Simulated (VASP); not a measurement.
# Be3CdTe4 (P-4m2) in VASP: notebook

The runs below take Be3CdTe4 through single point, with PBE.

Everything below comes from runs of VASP 6.6.1. Logs are shortened: lines on timing, memory, paths and dates and some standing lists are left out, and cuts for length are marked.

### Step 1. The structure

It takes space group P-4m2 (No. 115, tetragonal). Conventional cell: a = 4.131 Å, b = 4.131 Å, c = 12.076 Å, α = 90.00°, β = 90.00°, γ = 90.00°. Be (site symmetry -4m2) is surrounded by 4 Te at 2.49 Å. Be (site symmetry 2mm) is surrounded by 4 Te at 2.47 to 2.49 Å. Around Cd (site symmetry -4m2) lie 4 Te at 2.81 Å. Te (site symmetry 2mm) is surrounded by 4 Be at 2.49 Å. Te (site symmetry 2mm) has 2 Be at 2.47 Å and 2 Cd at 2.81 Å as nearest neighbours.

The cell was built by a generator and needn't be a form met in nature.

### Step 2. Single point, PBE

Contents of INCAR:

```
SYSTEM = Be3CdTe4
ALGO = Fast
EDIFF = 1E-5
ENCUT = 520
GGA = PE
ISIF = 2
ISMEAR = 0
LASPH = .True.
LCHARG = .False.
LREAL = Auto
LWAVE = .False.
NELM = 80
PREC = Normal
SIGMA = 0.05
```

Contents of KPOINTS:

```
k-points
0
Gamma
  4 4 2
  0 0 0
```

Contents of POSCAR:

```
Be3CdTe4
1.0
    4.1311800000      0.0000000000      0.0000000000
    0.0000000000      4.1311800000      0.0000000000
    0.0000000000      0.0000000000     12.0760100000
Be Cd Te
3 1 4
Direct
    0.0000000000      0.0000000000      0.5000000000
    0.5000000000      0.5000000000      0.7298490000
    0.5000000000      0.5000000000      0.2701510000
    0.0000000000      0.0000000000      0.0000000000
    0.0000000000      0.5000000000      0.6146430000
    0.5000000000      0.0000000000      0.3853570000
    0.5000000000      0.0000000000      0.8418090000
    0.0000000000      0.5000000000      0.1581910000
```

Potentials or basis: VASP PAW PBE potentials, release 64 (Be, Cd, Te).

On the command line:

```bash
$ cat potpaw_PBE.64/Be/POTCAR potpaw_PBE.64/Cd/POTCAR potpaw_PBE.64/Te/POTCAR > POTCAR
$ mpirun -np 1 vasp_std > vasp.out
```

OUTCAR:

```text
SYSTEM = Be3CdTe4
   EDIFF = 1E-5
   ENCUT = 520
   GGA = PE
   ISIF = 2
   ISMEAR = 0
   LASPH = .True.
   LREAL = Auto
   NELM = 80
   PREC = Normal

 ion  position               nearest neighbor table
   1  0.000  0.000  0.500-   5 2.49   6 2.49   5 2.49   6 2.49
   2  0.500  0.500  0.730-   7 2.47   7 2.47   5 2.49   5 2.49
   3  0.500  0.500  0.270-   8 2.47   8 2.47   6 2.49   6 2.49
   4  0.000  0.000  0.000-   7 2.81   8 2.81   8 2.81   7 2.81
   5  0.000  0.500  0.615-   1 2.49   1 2.49   2 2.49   2 2.49
   6  0.500  0.000  0.385-   1 2.49   1 2.49   3 2.49   3 2.49
   7  0.500  0.000  0.842-   2 2.47   2 2.47   4 2.81   4 2.81
   8  0.000  0.500  0.158-   3 2.47   3 2.47   4 2.81   4 2.81

  LATTYP: Found a simple tetragonal cell.
 ALAT       =     4.1311800000
 C/A-ratio  =     2.9231381833

  Lattice vectors:

 A1 = (   4.1311800000,   0.0000000000,   0.0000000000)
 A2 = (   0.0000000000,   4.1311800000,   0.0000000000)
 A3 = (   0.0000000000,   0.0000000000,  12.0760100000)

Analysis of symmetry for initial positions (statically):
=====================================================================
 Subroutine PRICEL returns:
 Original cell was already a primitive cell.

 Routine SETGRP: Setting up the symmetry group for a
 simple tetragonal supercell.

 Subroutine GETGRP returns: Found  8 space group operations
 (whereof  8 operations were pure point group operations)
 out of a pool of 16 trial point group operations.

The static configuration has the point symmetry D_2d.

Analysis of symmetry for dynamics (positions and initial velocities):
=====================================================================
 Subroutine PRICEL returns:
 Original cell was already a primitive cell.

 Routine SETGRP: Setting up the symmetry group for a
 simple tetragonal supercell.

 Subroutine GETGRP returns: Found  8 space group operations
 (whereof  8 operations were pure point group operations)
 out of a pool of 16 trial point group operations.

The dynamic configuration has the point symmetry D_2d.

 Subroutine INISYM returns: Found  8 space group operations
 (whereof  8 operations are pure point group operations),
 and found     1 'primitive' translations

----------------------------------------------------------------------------------------

                                     Primitive cell

  volume of cell :     206.0970

  direct lattice vectors                    reciprocal lattice vectors
     4.131180000  0.000000000  0.000000000     0.242061590  0.000000000  0.000000000
     0.000000000  4.131180000  0.000000000     0.000000000  0.242061590  0.000000000
     0.000000000  0.000000000 12.076010000     0.000000000  0.000000000  0.082808809

  length of vectors
     4.131180000  4.131180000 12.076010000     0.242061590  0.242061590  0.082808809

  position of ions in fractional coordinates (direct lattice)
     0.000000000  0.000000000  0.500000000
     0.500000000  0.500000000  0.729849000
     0.500000000  0.500000000  0.270151000
     0.000000000  0.000000000  0.000000000
     0.000000000  0.500000000  0.614643000
     0.500000000  0.000000000  0.385357000
     0.500000000  0.000000000  0.841809000
     0.000000000  0.500000000  0.158191000

  ion indices of the primitive-cell ions
   primitive index   ion index
                 1           1
                 2           2
                 3           3
                 4           4
                 5           5
                 6           6
                 7           7
                 8           8

----------------------------------------------------------------------------------------

 KPOINTS: k-points

Automatic generation of k-mesh.
 Grid dimensions read from file:
 generate k-points for:    4    4    2

 Generating k-lattice:

  Cartesian coordinates                     Fractional coordinates (reciprocal lattice)
     0.060515398  0.000000000  0.000000000     0.250000000  0.000000000  0.000000000
     0.000000000  0.060515398  0.000000000     0.000000000  0.250000000  0.000000000
     0.000000000  0.000000000  0.041404404     0.000000000  0.000000000  0.500000000

  Length of vectors
     0.060515398  0.060515398  0.041404404

  Shift w.r.t. Gamma in fractional coordinates (k-lattice)
     0.000000000  0.000000000  0.000000000

 Subroutine IBZKPT returns following result:
 ===========================================

 Found     12 irreducible k-points:

 Following reciprocal coordinates:
            Coordinates               Weight
  0.000000  0.000000  0.000000      1.000000
  0.250000  0.000000  0.000000      4.000000
  0.500000  0.000000  0.000000      2.000000
  0.250000  0.250000  0.000000      4.000000
  0.500000  0.250000  0.000000      4.000000
  0.500000  0.500000  0.000000      1.000000
  0.000000  0.000000  0.500000      1.000000
  0.250000  0.000000  0.500000      4.000000
  0.500000  0.000000  0.500000      2.000000
  0.250000  0.250000  0.500000      4.000000
  0.500000  0.250000  0.500000      4.000000
  0.500000  0.500000  0.500000      1.000000
   k-points           NKPTS =     12   k-points in BZ     NKDIM =     12   number of bands    NBANDS=     26
   number of dos      NEDOS =    301   number of ions     NIONS =      8
   total plane-waves  NPLWV =  40320
   dimension x,y,z NGX =    24 NGY =   24 NGZ =   70
   dimension x,y,z NGXF=    48 NGYF=   48 NGZF=  140
   ions per type =               3   1   4
   NGX,Y,Z   is equivalent  to a cutoff of   9.66,  9.66,  9.64 a.u.
   NGXF,Y,Z  is equivalent  to a cutoff of  19.32, 19.32, 19.27 a.u.
 SYSTEM =  Be3CdTe4
   PREC   = normal    normal or accurate (medium, high low for compatibility)
   ISTART =      0    job   : 0-new  1-cont  2-samecut
   ICHARG =      2    charge: 1-file 2-atom 10-const
   ISPIN  =      1    spin polarized calculation?
   LNONCOLLINEAR =      F non collinear calculations
   LSORBIT =      F    spin-orbit coupling
   LASPH  =      T    aspherical Exc in radial PAW
   ENCUT  =  520.0 eV  38.22 Ry    6.18 a.u.   7.68  7.68 22.45*2*pi/ulx,y,z
   NELM   =     80;   NELMIN=  2; NELMDL= -5     # of ELM steps
   EDIFF  = 0.1E-04   stopping-criterion for ELM
   LREAL  =      T    real-space projection
   EDIFFG = 0.1E-03   stopping-criterion for IOM
   NSW    =      0    number of steps for IOM
   IBRION =     -1    ionic relax: 0-MD 1-quasi-New 2-CG
   NFREE  =      0    steps in history (QN), initial steepest desc. (CG)
   ISIF   =      2    stress and relaxation
   ISYM   =      2    0-nonsym 1-usesym 2-fastsym
   POTIM  = 0.5000    time-step for ionic-motion
   TEBEG  =    0.0;   TEEND  =   0.0 temperature during run
   PSTRESS=    0.0 pullay stress
   NELECT =      42.0000    total number of electrons
   NUPDOWN=      -1.0000    fix difference up-down
   EMIN   =  10.00;   EMAX   =-10.00  energy-range for DOS
   EFERMI =   0.00;   METHOD = LEGACY
   ISMEAR =     0;   SIGMA  =   0.05  broadening in eV -4-tet -1-fermi 0-gaus
   EFERMI_NEDOS =   21; number of points for ismear=-14 and -15
   IALGO  =     68    algorithm
   IMIX   =      4    mixing-type and parameters
     AMIX     =   0.40;   BMIX     =  1.00
     AMIX_MAG =   1.60;   BMIX_MAG =  1.00
  volume/ion in A,a.u.               =      25.76       173.85
  Fermi-wavevector in a.u.,A,eV,Ry     =   0.963387  1.820537 12.627759  0.928114
  Thomas-Fermi vector in A             =   2.092928
   LORBIT       =      0    0 simple, 1 ext, 2 COOP (PROOUT), +10 PAW based schemes
   GGA     = PE    functional components
   LHFCALC =     F    Hartree Fock is set to
   AEXX    =    0.0000 exact exchange contribution
   IVDW    =     0    specifies the selected vdW correction
   LEPSILON=     F    determine dielectric tensor
   LRPA    =     F    only Hartree local field effects (RPA)
 non-spin polarized calculation
 RMM-DIIS sequential band-by-band and
 Gauss-broadening in eV      SIGMA  =   0.05
  energy-cutoff  :      520.00
  volume of cell :      206.10
 maximum number of plane-waves:      5584
   NGX = 15   NGY = 15   NGZ = 45

 number of electron      42.0000037 magnetization

 Free energy of the ion-electron system (eV)
  ---------------------------------------------------
  ext. energy  EPLUGINS =         0.00000000
  ---------------------------------------------------
  free energy    TOTEN  =       -27.23512556 eV

  energy without entropy =      -27.23512556  energy(sigma->0) =      -27.23512556

 E-fermi :   4.4659     XC(G=0):  -8.8465

 val. band max:        4.1924471548   @ k =   0.0000   0.0000   0.0000
 cond. band min:       5.9790282364   @ k =   0.5000   0.5000   0.0000
 fundamental gap:      1.7865810816
 Fermi energy:         4.4659238071

 k-point     1 :       0.0000    0.0000    0.0000
  band No.  band energies     occupation
      1      -7.8545      2.00000
      2      -7.3687      2.00000
      3      -7.0166      2.00000
      4      -6.3607      2.00000
      5      -4.2901      2.00000
      6      -4.2901      2.00000
[... 18 lines left out ...]
     25       6.8516      0.00000
     26       6.9748      0.00000

 k-point     2 :       0.2500    0.0000    0.0000
  band No.  band energies     occupation
      1      -7.5323      2.00000
      2      -7.1448      2.00000
      3      -6.8626      2.00000
      4      -6.3955      2.00000
      5      -4.2989      2.00000
      6      -4.2827      2.00000
[... 18 lines left out ...]
     25       7.4673      0.00000
     26       8.0329      0.00000

 k-point     3 :       0.5000    0.0000    0.0000
  band No.  band energies     occupation
      1      -6.8847      2.00000
      2      -6.8012      2.00000
      3      -6.7810      2.00000
      4      -6.7486      2.00000
      5      -4.2761      2.00000
      6      -4.2751      2.00000
[... 224 lines left out ...]
 k-point    11 :       0.5000    0.2500    0.5000
  band No.  band energies     occupation
      1      -6.7078      2.00000
      2      -6.6408      2.00000
      3      -6.5800      2.00000
      4      -6.5788      2.00000
      5      -4.2307      2.00000
      6      -4.2135      2.00000
[... 18 lines left out ...]
     25       7.3369      0.00000
     26       8.7075      0.00000

 k-point    12 :       0.5000    0.5000    0.5000
  band No.  band energies     occupation
      1      -6.5078      2.00000
      2      -6.5078      2.00000
      3      -6.3470      2.00000
      4      -6.3470      2.00000
      5      -4.2507      2.00000
      6      -4.1776      2.00000
[... 18 lines left out ...]
     25       7.1213      0.00000
     26       7.1445      0.00000

------------------------ aborting loop because EDIFF is reached ----------------------------------------

  FORCE on cell =-STRESS in cart. coord.  units (eV):
  Direction    XX          YY          ZZ          XY          YZ          ZX
  --------------------------------------------------------------------------------------
  -------------------------------------------------------------------------------------
  Total        0.5056236      0.5056236     -0.1464187      0.0000000     -0.0000000     -0.0000000
  in kB        3.9306670      3.9306670     -1.1382438      0.0000000     -0.0000000     -0.0000000
  external PRESSURE =       2.2410301 kB  Pullay stress =       0.0000000 kB

 VOLUME and BASIS-vectors are now :
 -----------------------------------------------------------------------------
  energy-cutoff  :      520.00
  volume of cell :      206.10
      direct lattice vectors                 reciprocal lattice vectors
     4.131180000  0.000000000  0.000000000     0.242061590  0.000000000  0.000000000
     0.000000000  4.131180000  0.000000000     0.000000000  0.242061590  0.000000000
     0.000000000  0.000000000 12.076010000     0.000000000  0.000000000  0.082808809

 POSITION                                       TOTAL-FORCE (eV/Angst)
 -----------------------------------------------------------------------------------
      0.00000      0.00000      6.03801         0.000000     -0.000000      0.000000
      2.06559      2.06559      8.81366         0.000000     -0.000000     -0.000678
      2.06559      2.06559      3.26235         0.000000     -0.000000      0.000678
      0.00000      0.00000      0.00000         0.000000      0.000000      0.000000
      0.00000      2.06559      7.42244         0.000000      0.000000      0.024345
      2.06559      0.00000      4.65357         0.000000     -0.000000     -0.024345
      2.06559      0.00000     10.16569        -0.000000      0.000000     -0.041004
      0.00000      2.06559      1.91032         0.000000     -0.000000      0.041004
 -----------------------------------------------------------------------------------
    total drift:                               -0.000000      0.000000     -0.000000

  FREE ENERGIE OF THE ION-ELECTRON SYSTEM (eV)
  ---------------------------------------------------
  free  energy   TOTEN  =       -27.2351255559 eV

  energy  without entropy=      -27.2351255559  energy(sigma->0) =      -27.23512556
```

Run time: 29 s. Hardware: 1 thread of AMD EPYC 7R43 (Zen 3), shared host; peak memory 0.18 GiB.

Results:

```
Free energy            : -27.2351 eV
Pressure               : 0.2 GPa
Largest force          : 0.041 eV/Å
Band gap on the k mesh : 1.79 eV, indirect (least direct gap 1.87 eV)
```

Forces in eV/Å, atoms in the order of the input:
```
Be   0.000  0.000  0.000
Be   0.000  0.000 -0.001
Be   0.000  0.000  0.001
Cd   0.000  0.000  0.000
Te   0.000  0.000  0.024
Te   0.000  0.000 -0.024
Te   0.000  0.000 -0.041
Te   0.000  0.000  0.041
```

Stress tensor (GPa, compression positive):
```
 0.39  0.00  0.00
 0.00  0.39  0.00
 0.00  0.00 -0.11
```

Caveat: spin-orbit coupling is left out, which moves the levels of the heavy elements.

### Step 3. Single point, PBE

This run uses another cell than the first one, of 25.69 Å³/atom, 0.997 times its volume.

INCAR is that of step 2.

Contents of KPOINTS:

```
k-points
0
Gamma
  4 4 4
  0 0 0
```

Contents of POSCAR:

```
Be3CdTe4
1.0
   -2.9609200000      2.9609200000      5.8611800000
    2.9609200000     -2.9609200000      5.8611800000
    2.9609200000      2.9609200000     -5.8611800000
Be Cd Te
3 1 4
Direct
    0.2500000000      0.7500000000      0.5000000000
    0.7500000000      0.2500000000      0.5000000000
    0.0000000000      0.0000000000      0.0000000000
    0.5000000000      0.5000000000      0.0000000000
    0.6400290000      0.6400290000      0.5502010000
    0.0898290000      0.0898290000      0.4497990000
    0.3599710000      0.9101710000      0.0000000000
    0.9101710000      0.3599710000      0.0000000000
```

Potentials or basis: VASP PAW PBE potentials, release 64 (Be, Cd, Te).

On the command line:

```bash
$ cat potpaw_PBE.64/Be/POTCAR potpaw_PBE.64/Cd/POTCAR potpaw_PBE.64/Te/POTCAR > POTCAR
$ mpirun -np 1 vasp_std > vasp.out
```

It took 44 s on 1 thread of AMD EPYC 7R43 (Zen 3), shared host; peak memory 0.22 GiB.

It converged, with:

| Property | Result |
| --- | --- |
| Free energy | -27.3485 eV |
| Pressure | 0.0 GPa |
| Largest force | 0.017 eV/Å |
| Band gap on the k mesh | 2.04 eV, indirect (least direct gap 2.13 eV) |

Forces on the atoms (eV/Å):
```
Be   0.000  0.000  0.000
Be   0.000  0.000  0.000
Be   0.000  0.000  0.000
Cd   0.000  0.000  0.000
Te  -0.003 -0.003 -0.017
Te   0.003  0.003 -0.017
Te  -0.003  0.003  0.017
Te   0.003 -0.003  0.017
```

Levels at points of the mesh, in eV from the valence-band top:
```csv
k point,band 19,band 20,band 21,band 22,band 23,band 24
"(0.00, 0.00, 0.00)",-0.22,0.00,0.00,2.13,2.26,2.56
"(0.50, 0.00, 0.00)",-1.33,-1.00,-1.00,3.40,3.67,3.74
"(0.50, 0.50, 0.00)",-1.05,-0.63,-0.61,2.27,2.54,3.20
"(0.50, 0.50, 0.50)",-1.93,-0.96,-0.96,2.04,2.25,2.25
```

Caveat: spin-orbit coupling is left out, which moves the levels of the heavy elements.

### Step 4. Single point, PBE

This run uses another cell than the first one: it holds 16 atoms, not 8.

INCAR is that of step 3.

Contents of KPOINTS:

```
k-points
0
Gamma
  2 3 3
  0 0 0
```

Contents of POSCAR:

```
Be3CdTe4
1.0
    8.3273800000      0.0000000000      0.0000000000
    0.0000000000      7.1831800000      0.0000000000
    0.0000000000      0.0000000000      6.8522300000
Be Cd Te
6 2 8
Direct
    0.7510260000      0.6626840000      0.4992460000
    0.2489740000      0.6626840000      0.4992460000
    0.5000000000      0.8204890000      0.9998030000
    0.0000000000      0.1795110000      0.4998030000
    0.2510260000      0.3373160000      0.9992460000
    0.7489740000      0.3373160000      0.9992460000
    0.0000000000      0.8366290000      0.0052420000
    0.5000000000      0.1633710000      0.5052420000
    0.0000000000      0.8432310000      0.4161050000
    0.5000000000      0.7945780000      0.3605610000
    0.7270620000      0.6514230000      0.8601190000
    0.2729380000      0.6514230000      0.8601190000
    0.2270620000      0.3485770000      0.3601190000
    0.7729380000      0.3485770000      0.3601190000
    0.5000000000      0.1567690000      0.9161050000
    0.0000000000      0.2054220000      0.8605610000
```

On the command line:

```bash
$ cat potpaw_PBE.64/Be/POTCAR potpaw_PBE.64/Cd/POTCAR potpaw_PBE.64/Te/POTCAR > POTCAR
$ mpirun -np 1 vasp_std > vasp.out
```

Wall time 70 s (1 thread of AMD EPYC 7R43 (Zen 3), shared host); peak memory 0.29 GiB.

The run converged. Its results:

| Property | Result |
| --- | --- |
| Free energy | -54.7132 eV |
| Pressure | 0.1 GPa |
| Largest force | 0.039 eV/Å |
| Band gap on the k mesh | 1.96 eV, indirect (least direct gap 1.99 eV) |

Forces on the atoms (eV/Å):
```
Be  -0.001  0.002  0.000
Be   0.001  0.002  0.000
Be   0.000 -0.014 -0.009
Be   0.000  0.014 -0.009
Be  -0.001 -0.002  0.000
Be   0.001 -0.002  0.000
Cd   0.000  0.015  0.010
Cd   0.000 -0.015  0.010
Te   0.000  0.004  0.012
Te   0.000 -0.005 -0.017
Te   0.039 -0.003  0.002
Te  -0.039 -0.003  0.002
Te   0.039  0.003  0.002
Te  -0.039  0.003  0.002
Te   0.000 -0.004  0.012
Te   0.000  0.005 -0.017
```

Stress tensor (GPa, compression positive):
```
 0.31  0.00  0.00
 0.00 -0.04  0.00
 0.00  0.00 -0.05
```

Levels at points of the mesh, in eV from the valence-band top:
```
           k point  band 40  band 41  band 42  band 43  band 44  band 45
(0.00, 0.00, 0.00)    -0.25    -0.11     0.00     1.99     2.10     2.54
(0.50, 0.00, 0.00)    -0.76    -0.66    -0.66     2.71     2.71     3.12
```

Caveat: spin-orbit coupling is left out, which moves the levels of the heavy elements; an odd mesh through Γ misses points on the zone boundary, where band edges often lie.

### Step 5. Overview

```tsv
cell	k mesh	gap on the mesh (eV)	pressure (GPa)	largest force (eV/Å)
P-4m2, 25.76 Å³/atom	4 × 4 × 2	1.79	0.2	0.04
I-42m, 25.69 Å³/atom	4 × 4 × 4	2.04	0.0	0.02
Pmn2_1, 25.62 Å³/atom	2 × 3 × 3	1.96	0.1	0.04
```

Alike in all rows: task single point; level PBE; potentials or basis VASP PAW PBE potentials, release 64 (Be, Cd, Te); no spin polarisation; cutoff (eV) 520; smearing gaussian 0.05 eV.

Without relaxation the gap runs from 1.79 eV (PBE) to 2.04 eV (PBE); the meshes differ, which moves gaps too.

Caveats: spin-orbit coupling is left out, which moves the levels of the heavy elements; an odd mesh through Γ misses points on the zone boundary, where band edges often lie (some runs).

Total energies depend on the potentials used, so only differences within one code and one set of settings carry meaning.

A second look at the settings:

The output of some of the VASP runs behind these results holds a warning:

```
You have a (more or less) 'small supercell' and for smaller cells
it is recommended to use the reciprocal-space projection scheme!
The real-space optimization is not efficient for small cells and it
is also less accurate ...
Therefore, set LREAL=.FALSE. in the INCAR file.
```

LREAL evaluates the projectors on a real-space grid. That approximation is meant to save time in large cells, and LREAL = .FALSE. avoids its error.

Each run in the table below was done again with the change shown and all else as before. The warning no longer appears. No other runs are compared here.

| run | change | quantity | first run | second run |
| --- | --- | --- | --- | --- |
| Be3CdTe4, PBE, 4×4×2 mesh | LREAL Auto → .FALSE. | pressure (GPa) | 0.22 | 0.10 |
| Be3CdTe4, PBE, 4×4×4 mesh | LREAL Auto → .FALSE. | largest force on an atom (eV/Å) | 0.017 | 0.003 |

The changes in the table are small in absolute terms, which could only be known by checking.

All runs used VASP 6.6.1, the later ones in a build with local bug fixes. The second runs took 20 s to 23 s each on one core of an Intel Xeon, on a shared host.
